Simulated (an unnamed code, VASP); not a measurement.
# Cross-check of SnSeS between VASP and the unnamed code, part 2 of 3

One calculation is typed for both programs; each brings its own data sets. How far apart do they land? The cell is taken from a series of runs on this material, whose earlier steps may have relaxed, scaled, displaced or heated it; both programs get it as it stands.

VASP 6.6.1 and the unnamed code.

So far: The structure; VASP: zone-centre phonons, PBEsol, pair 1.

## 3. The unnamed code: zone-centre phonons, PBEsol, pair 1

Level of this step: the unnamed code beside VASP: Kohn-Sham DFT, plane waves, PBEsol (unnamed code).

The unnamed code runs on its PAW soft_1 files.

The same cell, functional and mesh now go to the unnamed code, which takes its cutoff from its data sets.

Contents of input.yaml:

```yaml
crystal:
  lattice:
    - [3.8362681834, 0.0, 0.0]
    - [-1.9181340917, 3.225539517, 0.0]
    - [0.0, 0.0, 30.0]
  atoms:
    - { symbol: Sn, position: [0.0004514084, 0.0009028167, 0.3339194068] }
    - { symbol: S, position: [0.3334299382, 0.6668598764, 0.3817262463] }
    - { symbol: Se, position: [0.6661186534, 0.3322373068, 0.2810210137] }
  periodic: [true, true, false]
kpoints:
  mp_grid: { grid: [9, 9, 1] }
hamiltonian:
  xc: pbesol
  pseudopotentials: { kind: paw, paw: { folder: soft_1 }, xc_functional: pbe }
scf:
  occupations: { method: fixed }
output:
  eigenvalues: true
phonons:
  method: dfpt
```

Command:

```console
$ dft run input.yaml --threads 8 --pin off --max-ram 16384MiB --backend cpu --events-out ev --progress --plain --runs-dir out
```

Numbers of over 12 decimals in the logs are rounded to 6 here.

The log of the run:

```text
zone centre: on kpoints.mp_grid the ground state, and the responses unless they are solved on pairs of k-points, stand on 25 of the mesh's 81 k-points, reduced under 2 symmetry operations, with k and −k counted as one. Each operation leaves every solved displacement unchanged or reverses it
Engine: dft, aarch64-unknown-linux-gnu
Pseudopotentials: kind: paw
Pseudopotential: Sn, paw, valence charge 14, recommended cutoff 420 eV (normal), soft_1/Sn.paw
Pseudopotential: S, paw, valence charge 6, recommended cutoff 420 eV (normal), soft_1/S.paw
Pseudopotential: Se, paw, valence charge 16, recommended cutoff 420 eV (normal), soft_1/Se.paw
Functional definition: PBEsol
  exchange = pbesol_x
  correlation = pbesol_c
Crystal: 3 atoms, lattice volume = 371.221 Å³
Basis set: ecut = 420 eV, 7297 PW (Γ), exchange–correlation on 54×54×432 points (8 copies of the dense FFT grid, shifted against one another)
Bands: 22, of which v1, the nominal top of the filled ones, is band 18 counted from 1 (17 counted from 0)
Symmetry: 2 space group operations
k-points: 25 of 81 (time reversal used)
Non-local potential: Sn, projectors of the file, l = 0: 2, l = 1: 2, l = 2: 2, l = 3: 1
Non-local potential: S, projectors of the file, l = 0: 2, l = 1: 2, l = 2: 1
Non-local potential: Se, projectors of the file, l = 0: 2, l = 1: 2, l = 2: 3, l = 3: 1
PAW form: soft (Blöchl's): semilocal exchange-correlation on the pseudo side does not see the compensation charge
PAW frozen core: Sn, regenerated for the run's functional, and the local potential with it (the file was generated under x = pbe(κ = 0.804, μ = 0.219515), c = pbe(β = 0.066725))
PAW frozen core: S, regenerated for the run's functional, and the local potential with it (the file was generated under x = pbe(κ = 0.804, μ = 0.219515), c = pbe(β = 0.066725))
PAW frozen core: Se, regenerated for the run's functional, and the local potential with it (the file was generated under x = pbe(κ = 0.804, μ = 0.219515), c = pbe(β = 0.066725))
PAW one-centre angular grid: Sn, 590 points (default); XC on 64 Gauss nodes
PAW one-centre angular grid: S, 110 points (default); XC on 64 Gauss nodes
PAW one-centre angular grid: Se, 590 points (default); XC on 64 Gauss nodes
Initial density: superposition of atomic densities (neutral atoms: chi_scale 0, normalization atom)
Initial wavefunctions: pseudopotential atomic-orbital guess
Functional: x = pbesol(κ = 0.804, μ = 0.123457), c = pbesol(β = 0.046)
SCF iter   1: F=—  HF=-12260.399120 eV  |F-HF|=—  |Δ(HF+E_count)|=         —  Δρ=1.50e-2  dr2=1.31e0  ethr=3.10e-3  ⟨swp⟩=7.4  Hψ=2897  notcnv=0  defer=45
preconditioner: auto → none  [insulator: Δε(μ)=1.163 eV  Ē_g=15.313 eV  n_scr=16 (ndim 8)  ℏωp=9.8 eV  f_vac=0.769  ε∞_Penn≈1.4]
SCF iter   2: F=—  HF=-12260.110266 eV  |F-HF|=—  |Δ(HF+E_count)|=   2.89e-1  Δρ=8.04e-3  dr2=7.38e-1  ethr=3.10e-3  ⟨swp⟩=5.0  Hψ=1480  notcnv=0  defer=44
SCF iter   3: F=—  HF=-12260.197872 eV  |F-HF|=—  |Δ(HF+E_count)|=   8.76e-2  Δρ=7.13e-3  dr2=1.79e0  ethr=2.05e-3  ⟨swp⟩=5.5  Hψ=1067  notcnv=0  defer=49  recentre
SCF iter   4: F=—  HF=-12260.016679 eV  |F-HF|=—  |Δ(HF+E_count)|=   1.81e-1  Δρ=4.11e-3  dr2=1.53e-1  ethr=2.05e-3  ⟨swp⟩=4.8  Hψ=1053  notcnv=0  defer=50
SCF iter   5: F=—  HF=-12260.001447 eV  |F-HF|=—  |Δ(HF+E_count)|=   1.52e-2  Δρ=1.63e-3  dr2=8.75e-3  ethr=4.24e-4  ⟨swp⟩=3.0  Hψ=759  notcnv=0  defer=50
SCF iter   6: F=—  HF=-12260.001610 eV  |F-HF|=—  |Δ(HF+E_count)|=   1.62e-4  Δρ=2.69e-4  dr2=5.16e-4  ethr=2.43e-5  ⟨swp⟩=5.1  Hψ=1266  notcnv=0  defer=50
SCF iter   7: F=—  HF=-12260.001518 eV  |F-HF|=—  |Δ(HF+E_count)|=   9.18e-5  Δρ=8.56e-5  dr2=5.44e-5  ethr=1.43e-6  ⟨swp⟩=2.9  Hψ=1117  notcnv=0  defer=50
SCF iter   8: F=—  HF=-12260.001514 eV  |F-HF|=—  |Δ(HF+E_count)|=   4.18e-6  Δρ=3.48e-5  dr2=9.21e-6  ethr=1.51e-7  ⟨swp⟩=3.2  Hψ=879  notcnv=0  defer=50
SCF iter   9: F=—  HF=-12260.001517 eV  |F-HF|=—  |Δ(HF+E_count)|=   3.49e-6  Δρ=8.83e-6  dr2=2.70e-7  ethr=2.56e-8  ⟨swp⟩=2.4  Hψ=886  notcnv=0  defer=50
SCF iter  10: F=—  HF=-12260.001561 eV  |F-HF|=—  |Δ(HF+E_count)|=   4.38e-5  Δρ=2.68e-6  dr2=2.25e-8  ethr=7.50e-10  ⟨swp⟩=3.8  Hψ=1379  notcnv=0  defer=49
SCF iter  11: F=—  HF=-12260.001561 eV  |F-HF|=—  |Δ(HF+E_count)|=  3.98e-10  Δρ=5.02e-7  dr2=5.53e-10  ethr=6.24e-11  ⟨swp⟩=3.6  Hψ=1222  notcnv=0  defer=49
SCF iter  12: F=—  HF=-12260.001561 eV  |F-HF|=—  |Δ(HF+E_count)|=  2.27e-10  Δρ=9.88e-8  dr2=1.14e-10  ethr=1.00e-12  ⟨swp⟩=24.8  Hψ=6073  notcnv=0
SCF iter  13: F=-12260.001561 eV  HF=-12260.001561 eV  |F-HF|=1.04e-10  |Δ(HF+E_count)|=  1.64e-11  Δρ=4.61e-8  dr2=6.78e-11  ethr=1.00e-12  ⟨swp⟩=9.1  Hψ=2906  notcnv=0
SCF 1 converged in 13 iterations: F = -12260.001561 eV  dr2 = 6.78e-11
  greatest PAW one-centre occupation: 1.000 electrons in one spin orbital (limit 2), on the Se atom at site 2 (counted from 0), in its partial waves of l = 2
DFPT response loops at Γ: preconditioner auto → none (the input reference at scf.mixing.eps_inf says where Resta's filter doesn't serve); β = 0.50; Broyden in place of MSR1
SCF converged after 13 iterations
Free energy (F): -12260.001561 eV
Harris-Foulkes:  -12260.001561 eV  (|F-HF|=1.04e-10)
Internal energy: -12260.001561 eV  (E = F + TS)
E sigma→0 (E₀):  -12260.001561 eV
Fermi energy:    -6.262688 eV
--- Per-component energies (eV) ---
  E_band       = -981.867556
  E_kinetic    = 383.815013
  E_local      = -61687.486366  (includes V_loc(G=0)·N_el)
  E_nonlocal   = -171.050007
  E_hartree    = 30635.063902
  E_xc         = -295.812528
  E_vxc        = -251.505204  (∫ρ·V_xc dr)
  E_paw        = -6976.733179  (= ΣΔE_a)
  E_vpaw       = -525.768546  (= ΣTr[D̂ρ^β])
  E_aug_tail   = -0.000092  (compensation charges beyond the density's cutoff)
  E_ewald      = 25850.846455
  E_core_change = 1.355241  (= ΣΔE_core)
  E_smearing   = -0.000000  (= −TS)
  E_closure    = 0.000000  (closes the sum)
  Σ components = -12260.001561   (vs F -12260.001561, Δ=0.00e0)
--- Band table (eV; the first three rows and the last of 25) ---
  k-point 0: bands = [... 14 lower, -7.2702, -7.1390, -6.4136, -6.2627, -4.6351, -3.1778, -1.6976, -1.3835]
  k-point 1: bands = [... 14 lower, -7.5707, -7.2545, -6.9823, -6.4160, -4.1259, -2.6327, -1.4636, -1.3874]
  k-point 2: bands = [... 14 lower, -8.1391, -7.9705, -7.1233, -6.5275, -4.2234, -2.2466, -0.7853, -0.6477]
  k-point 24: bands = [... 14 lower, -9.5112, -8.5084, -7.5174, -6.7198, -3.9972, -1.1758, -0.4415, -0.0729]
--- Phonons (Γ-DFPT): 9 representative perturbations + reference, on 25 of 81 k-points (Σ response iterations 40) ---
  k mesh reduced under 2 symmetry operations, with k and −k counted as one. Each operation leaves every solved displacement unchanged or reverses it
  ASR residual: 8.575e-5 → 0.000e0 eV/Å²; symmetrization residual: 1.155e-5 eV/Å²
  ASR residual per site (eV/Å²): 4.39e-5 8.34e-5 8.58e-5
  Γ frequencies (cm⁻¹): 0.00 0.00 0.00 130.14 133.87 174.15 189.37 215.63 315.32
  non-analytic LO–TO correction: not included (Born effective charges unavailable; polar crystals: no LO–TO splitting at Γ)
```

Elapsed: 32 s, on 8 threads of Arm Neoverse V2, shared host; peak memory 1.4 GiB.

## 4. Differences

Known differences besides the potentials themselves: fixed occupations in the unnamed code, narrow Gaussian smearing in VASP; the unnamed code cuts the interaction across the vacuum, VASP repeats the sheet with a dipole correction (LDIPOL); the data sets hold 36 valence electrons in the unnamed code (on its PAW soft_1 files) and 26 in VASP; the cutoff is 420 eV in the unnamed code and 500 eV in VASP; the unnamed code makes its cores anew for this functional, VASP keeps those of its PBE data sets. Total energies have different zeros and are not compared.

Both answers:

```
                              quantity  unnamed  VASP  difference
frequency 1 of the sorted lists (cm⁻¹)     0.0  -46.6       +46.6
```

That frequency is where the two lists differ most. Here are all the zone-centre modes by rising frequency (cm⁻¹; imaginary ones negative). Three are rigid translations and should lie at zero:

```
program                                                        modes
 unnamed     0.0, 0.0, 0.0, 130.1, 133.9, 174.2, 189.4, 215.6, 315.3
   VASP  -46.6, -0.2, -0.1, 130.5, 133.9, 172.9, 187.9, 211.6, 325.6
```

Not compared: the zone-centre modes one by one (VASP has an acoustic mode far from zero). Where the cell holds vacuum, a pressure given here is an average over it and none of the material.

## 5. VASP: zone-centre phonons, PBEsol, pair 2

Second derivatives magnify differences that forces hide, and they need a tight electronic threshold.

Contents of INCAR:

```
SYSTEM = SnSeS
PREC = Accurate
ENCUT = 500
EDIFF = 1E-08
NELM = 120
ISMEAR = 0
SIGMA = 0.01
LREAL = .FALSE.
ALGO = Normal
GGA = PS
NBANDS = 19
LORBIT = 11
LWAVE = .FALSE.
LCHARG = .FALSE.
ISIF = 2
LDIPOL = .TRUE.
IDIPOL = 3
DIPOL = 0.5 0.5 0.332
LVHAR = .TRUE.
IBRION = 8
LASPH = .TRUE.
GGA_COMPAT = .FALSE.
EFERMI = MIDGAP
NELMDL = -8
KPAR = 2
```

Contents of POSCAR:

```
SnSeS
1.0
    3.7245322168      0.0000000000      0.0000000000
   -1.8622661084      3.3223057025      0.0000000000
    0.0000000000      0.0000000000     30.0000000000
Sn S Se
1 1 1
Direct
    0.9994522181      0.9989044362      0.3339186343
    0.3334379656      0.6668759313      0.3817275884
    0.6671098163      0.3342196326      0.2810204442
```

Contents of KPOINTS:

```
Automatic mesh
0
Gamma
9 9 1
0 0 0
```

Potentials, in the order of the species: Sn_d, S and Se (PBE family, release 64).

Command:

```console
$ mpirun -np 2 vasp_std
```

The log of the run:

```text
[banner, memory and clock lines left out]
running    2 mpi-ranks, on    1 nodes
[...]
[... a notice as in an earlier step ...]

 LDA part: xc-table for (Slater+PW92), standard interpolation
 POSCAR, INCAR and KPOINTS ok, starting setup
[...]
entering main loop
       N       E                     dE             d eps       ncg     rms          rms(c)
DAV:   1     0.180474267349E+03    0.18047E+03   -0.10213E+04  1134   0.990E+02
DAV:   2     0.964626539688E+01   -0.17083E+03   -0.16638E+03  1248   0.219E+02
DAV:   3    -0.131668219102E+02   -0.22813E+02   -0.22733E+02  1187   0.923E+01
DAV:   4    -0.139066431360E+02   -0.73982E+00   -0.73875E+00  1394   0.199E+01
[...]
DAV:  28    -0.135216450750E+02   -0.75325E-07    0.16096E-10  1093   0.882E-05    0.383E-05
DAV:  29    -0.135216451086E+02   -0.33551E-07    0.40162E-10   996   0.474E-05    0.263E-05
DAV:  30    -0.135216451175E+02   -0.89522E-08    0.51873E-10   959   0.367E-05
   1 F= -.13521645E+02 E0= -.13521645E+02  d E =0.000000E+00
[...]
RMM:  11    -0.790631660115E-01   -0.12956E-07   -0.27207E-08  2057   0.290E-05    0.760E-06
RMM:  12    -0.790632022762E-01   -0.36265E-07   -0.37478E-08  1989   0.235E-05    0.336E-06
RMM:  13    -0.790631967171E-01    0.55591E-08   -0.80982E-09  1994   0.151E-05    0.232E-06
 first order change of Fermi-energy   0.41368E+00
 force on displaced ion       3 direction 2 :  -0.000  -3.269   0.203
 Linear response progress:
  Degree of freedom:   9/  9
       N       E                     dE             d eps       ncg     rms          rms(c)
RMM:   1    -0.130210821072E+00   -0.13021E+00   -0.17037E-02  2225   0.181E+00
RMM:   2    -0.109474973001E+00    0.20736E-01   -0.10375E-02  1926   0.537E-01    0.153E-01
RMM:   3    -0.107886736188E+00    0.15882E-02   -0.24891E-03  1728   0.212E-01    0.815E-02
RMM:   4    -0.107703724951E+00    0.18301E-03   -0.26990E-04  1843   0.880E-02    0.385E-02
[...]
RMM:  23    -0.108104779007E+00   -0.65614E-07    0.31201E-09  1804   0.465E-06    0.624E-07
RMM:  24    -0.108104799322E+00   -0.20315E-07   -0.10863E-09  1597   0.309E-06    0.226E-07
RMM:  25    -0.108104810169E+00   -0.10848E-07   -0.80779E-11  1498   0.281E-06    0.901E-08
 first order change of Fermi-energy  -0.15847E+01
 force on displaced ion       3 direction 3 :  -0.000   0.198 -10.489
 Linear response finished
```

From OUTCAR (step 5):

```text
  Total       -0.3300052     -1.4362092      0.0194893      0.0000000      0.0008836      0.0000000
  in kB       -1.4242912     -6.1986299      0.0841152      0.0000000      0.0038137      0.0000000
  external PRESSURE =      -2.5129353 kB  Pullay stress =       0.0000000 kB

 POSITION                                       TOTAL-FORCE (eV/Angst)
 -----------------------------------------------------------------------------------
      1.86227      3.31867     10.01756         0.000000     -0.002107      0.011923
     -0.00000      2.21557     11.45183         0.000000      0.001548      0.006783
      1.86227      1.11038      8.43061         0.000000      0.000560     -0.018706
 -----------------------------------------------------------------------------------
    total drift:                               -0.000000      0.000159      0.000264

[... 1 part as in an earlier step ...]

[... 1 further part left out ...]
```

## 6. The unnamed code: zone-centre phonons, PBEsol, pair 2

The same cell, functional and mesh now go to the unnamed code, which takes its cutoff from its data sets.

The cell is taken from a series of runs on this material, whose earlier steps may have relaxed, scaled, displaced or heated it; both programs get it as it stands.

input.yaml, the sections that differ from step 3:

```yaml
crystal:
  lattice:
    - [3.7245322168, 0.0, 0.0]
    - [-1.8622661084, 3.3223057025, 0.0]
    - [0.0, 0.0, 30.0]
  atoms:
    - { symbol: Sn, position: [-0.0005477819, -0.0010955638, 0.3339186343] }
    - { symbol: S, position: [0.3334379656, 0.6668759313, 0.3817275884] }
    - { symbol: Se, position: [0.6671098163, 0.3342196326, 0.2810204442] }
  periodic: [true, true, false]
# kpoints, hamiltonian, scf, output, phonons: as in step 3
```

Command:

```console
$ dft run input.yaml --threads 8 --pin off --max-ram 16384MiB --backend cpu --events-out ev --progress --plain --runs-dir out
```

The log of the run:

```text
[...]
Crystal: 3 atoms, lattice volume = 371.221 Å³
Basis set: ecut = 420 eV, 7265 PW (Γ), exchange–correlation on 54×54×432 points (8 copies of the dense FFT grid, shifted against one another)
Bands: 22, of which v1, the nominal top of the filled ones, is band 18 counted from 1 (17 counted from 0)
Symmetry: 2 space group operations
k-points: 25 of 81 (time reversal used)
[...]
k-point 2: bands = [... 14 lower, -8.0569, -7.9065, -7.0868, -6.3333, -4.1131, -2.0447, -0.8777, -0.5648]
  k-point 24: bands = [... 14 lower, -9.5768, -8.3873, -7.4929, -6.7648, -4.2041, -1.3152, -0.5746, -0.2963]
[...]
ASR residual: 1.050e-4 → 0.000e0 eV/Å²; symmetrization residual: 1.800e-5 eV/Å²
  ASR residual per site (eV/Å²): 5.52e-5 1.05e-4 6.61e-5
  Γ frequencies (cm⁻¹): 0.00 0.00 0.00 130.34 133.65 173.83 189.76 215.58 315.30
[...]
[key lines of the parts left out:]
SCF converged after 13 iterations
Free energy (F): -12260.001171 eV
Fermi energy:    -6.250676 eV
```

The job ended after 33 s (8 threads of Arm Neoverse V2, shared host; peak memory 1.4 GiB).

## 7. Side by side

What differs besides the data sets and the points named for the pairs above, as far as they apply: the data sets hold 36 valence electrons in the unnamed code (on its PAW soft_1 files) and 26 in VASP. Total energies have different zeros and are not compared.

The two programs side by side:

```
                              quantity  unnamed  VASP  difference
frequency 1 of the sorted lists (cm⁻¹)     0.0  -46.6       +46.6
```

That frequency is where the two lists differ most. Here are all the zone-centre modes by rising frequency (cm⁻¹; imaginary ones negative). Three are rigid translations and should lie at zero:

```
program                                                        modes
 unnamed     0.0, 0.0, 0.0, 130.3, 133.7, 173.8, 189.8, 215.6, 315.3
   VASP  -46.6, -0.2, -0.2, 130.8, 133.7, 172.8, 188.1, 211.5, 325.6
```

Not compared: the zone-centre modes one by one (VASP has an acoustic mode far from zero). Where the cell holds vacuum, a pressure given here is an average over it and none of the material.

## Correction: the dipole correction in a response run

The input of VASP's phonon run in step 5 combines linear response (IBRION = 8) with the dipole correction (LDIPOL). VASP doesn't warn of that, but in this version the combination can spoil the modes that move atoms along the normal. The modes show it: a free slab can be moved in any direction at no cost, so three of them must be zero, yet only two lie within 10 cm⁻¹ of zero.

The rerun leaves the dipole correction out. Changes to INCAR:

```diff
-LDIPOL = .TRUE.
-IDIPOL = 3
-DIPOL = 0.5 0.5 0.332
-LVHAR = .TRUE.
```

VASP rounds the bands to 24 for these ranks. The runs side by side:

| run | LDIPOL |
| --- | --- |
| first run | on |
| rerun | off |
| finite displacements | on |

The modes in cm⁻¹, with imaginary ones negative and each column sorted, so that a row need not be the same vibration throughout:

| no. | first run | rerun | finite displacements | unnamed code, unchanged |
| --- | --- | --- | --- | --- |
| 1 | -46.6 | -0.3 | -0.2 | 0.0 |
| 2 | -0.2 | -0.2 | -0.1 | 0.0 |
| 3 | -0.2 | -0.1 | -0.1 | 0.0 |
| 4 | 130.8 | 130.8 | 130.7 | 130.3 |
| 5 | 133.7 | 133.7 | 133.8 | 133.7 |
| 6 | 172.8 | 172.7 | 172.7 | 173.8 |
| 7 | 188.1 | 188.1 | 188.3 | 189.8 |
| 8 | 211.5 | 216.0 | 216.0 | 215.6 |
| 9 | 325.6 | 315.9 | 316.3 | 315.3 |

Finite displacements (IBRION = 6) are an independent check, and do work with the dipole correction. Row by row, the rerun and that check differ by at most 0.5 cm⁻¹. The first run was on 2 MPI ranks of Intel Xeon Platinum 8259CL at 2.50GHz (Skylake/Cascade Lake), shared host. The new runs used another build of VASP 6.6.1, on 16 MPI ranks of AMD EPYC (Zen 3) in a virtual machine, shared host.

Other runs of this study shared this setting, and were rerun too (modes are numbered from the lowest):

| run | quantity | first | rerun |
| --- | --- | --- | --- |
| PBEsol phonon run, first cell vector 3.836 Å | mode 1 (cm⁻¹) | -46.6 | -0.2 |
|  | mode 9 (cm⁻¹) | 325.6 | 315.9 |

Row by row, the first run and the rerun differ most at no. 1 (-46.6 against -0.3 cm⁻¹) and no. 9 (325.6 against 315.9 cm⁻¹). Row by row, the rerun and the unnamed code differ by at most 1.7 cm⁻¹. The new values replace the first ones. The other numbers above are still those of the first settings.

(Part 2 of 3 ends here.)

[Lines on the potential files, build, host, timing and source positions are cut from VASP's logs without a mark.]

[Logs are printed without paths, hosts, clocks, repeated set-up lines and the standing remarks that a program may print on its own settings, such as how far it seeks lower states.]

[Hosts, paths, dates, database ids (printed as entryN), source tags and the programs' standing remarks are cut or masked in the printed files.]

[VASP runs that did not converge can be left out without a line of their own.]
